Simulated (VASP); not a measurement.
Wanted: the native input for a VASP 6.6.1 run.

- Task: G0W0 quasiparticle levels
- Functional: PBE
- Potentials or basis: VASP PAW PBE potentials, release 64 (Zr_sv_GW, Se_GW)
- Cutoff: 450 eV
- k mesh: 4 × 4 × 2
- Occupations: gaussian, width 0.01 eV
- Spin: no spin polarisation
- GW scheme: G0W0
- GW iterations: 1
- Cutoff of the response function: 110
- Frequency points: 50
- Empty bands: 202
- Further INCAR settings: ALGO = EVGW0; EDIFF = 1e-08; NBANDS = 214

ZrSe2:

```
CELL_PARAMETERS angstrom
3.79800 0.00000 0.00000
-1.89900 3.28916 0.00000
0.00000 0.00000 6.19200
ATOMIC_POSITIONS crystal
Zr 0.00000 0.00000 0.00000
Se 0.66667 0.33333 0.75000
Se 0.33333 0.66667 0.25000
```

One way to write it, as run:

POSCAR

```
ZrSe2
1.0
    3.7980000000      0.0000000000      0.0000000000
   -1.8990000000      3.2891644836      0.0000000000
    0.0000000000      0.0000000000      6.1920000000
Zr Se
1 2
Direct
    0.0000000000      0.0000000000      0.0000000000
    0.6666666667      0.3333333333      0.7500000000
    0.3333333333      0.6666666667      0.2500000000
```

INCAR.step1

```
PREC = Accurate ; ENCUT = 450
EDIFF = 1E-8 ; ISMEAR = 0
SIGMA = 0.01 ; LREAL = F
LASPH = T ; NELM = 60
ALGO = Normal ; LWAVE = T
LCHARG = F ; GGA = PE
```

INCAR.step2

```
PREC = Accurate ; ENCUT = 450
EDIFF = 1E-8 ; ISMEAR = 0
SIGMA = 0.01 ; LREAL = F
LASPH = T ; NELM = 1
ALGO = Exact ; LWAVE = T
LCHARG = F ; GGA = PE
NBANDS = 214 ; LOPTICS = T
ISTART = 1
```

INCAR.step3

```
PREC = Accurate ; ENCUT = 450
EDIFF = 1E-8 ; ISMEAR = 0
SIGMA = 0.01 ; LREAL = F
LASPH = T ; ALGO = EVGW0
LWAVE = F ; LCHARG = F
GGA = PE ; NELMGW = 1
NBANDS = 214 ; ENCUTGW = 110
NOMEGA = 50 ; PRECFOCK = Fast
ISTART = 1 ; NBANDSGW = 20
```

KPOINTS

```
regular mesh
0
Gamma
  4 4 2
```

Potentials or basis: VASP PAW PBE potentials, release 64 (Zr_sv_GW, Se_GW).

Run with:

```sh
$ cat potpaw_PBE.64/Zr_sv_GW/POTCAR potpaw_PBE.64/Se_GW/POTCAR > POTCAR
$ cp INCAR.step1 INCAR
$ mpirun -np 1 vasp_std > vasp.out
$ cp INCAR.step2 INCAR
$ mpirun -np 1 vasp_std > vasp.out
$ cp INCAR.step3 INCAR
$ mpirun -np 1 vasp_std > vasp.out
```

Results of the run:

- Band gap on the k mesh, mean-field level: 0.33 eV, indirect (least direct gap 1.00 eV)
- Quasiparticle gap: 1.18 eV
- Least direct quasiparticle gap: 2.01 eV

Caveat: the k mesh is coarse (spacing up to 0.51 Å⁻¹), so the values aren't converged; screening cutoff and mesh are small and nothing is extrapolated, so the quasiparticle values aren't converged.

It took 5.9 min on 1 thread of Intel(R) Xeon(R) Platinum 8488C (Sapphire Rapids) (shared host), peak memory 0.87 GiB.

A closer look at the VASP input:

The output of the VASP run above holds a warning:

```
Automatic setting of frequency mesh for GW failed. Frequency mesh
properly not suitable for determining QP energies. Consider
increasing number of kpoints.
```

The frequency grid, with NOMEGA = 50 and OMEGAMAX left to VASP, is too coarse for a Kohn–Sham gap of 0.33 eV. By default VASP stretches the grid to reach the deepest valence level, and Zr_sv_GW holds deep semicore states, so few points are left for the transitions near the gap. The warning speaks of k-points, but it appears when OMEGAMAX/NOMEGA is more than about half the Kohn–Sham gap, and a denser frequency grid ends it on the same k mesh.

So the calculation was run again with these lines in the INCAR, and nothing else changed:

```
NOMEGA = 208
OMEGAMAX = 30
```

The warning no longer appears. A third run, with NOMEGA = 320, tests whether that is enough.

|  | first run | second run | third run |
| --- | --- | --- | --- |
| quasiparticle gap (eV) | 1.18 | 0.99 | 0.99 |
| least direct quasiparticle gap (eV) | 2.01 | 1.79 | 1.78 |

The coarse grid made the gap 0.19 eV too wide. Refining further doesn't move it, so about 0.99 eV is the value to keep from these settings. The k mesh, the bands and the response cutoff are unchanged, so this says nothing about their convergence.

All runs used VASP 6.6.1, the later ones in a build with local bug fixes that don't change this comparison. The second took 5.8 min on one core of an Intel Xeon 6975P-C, on a shared host.
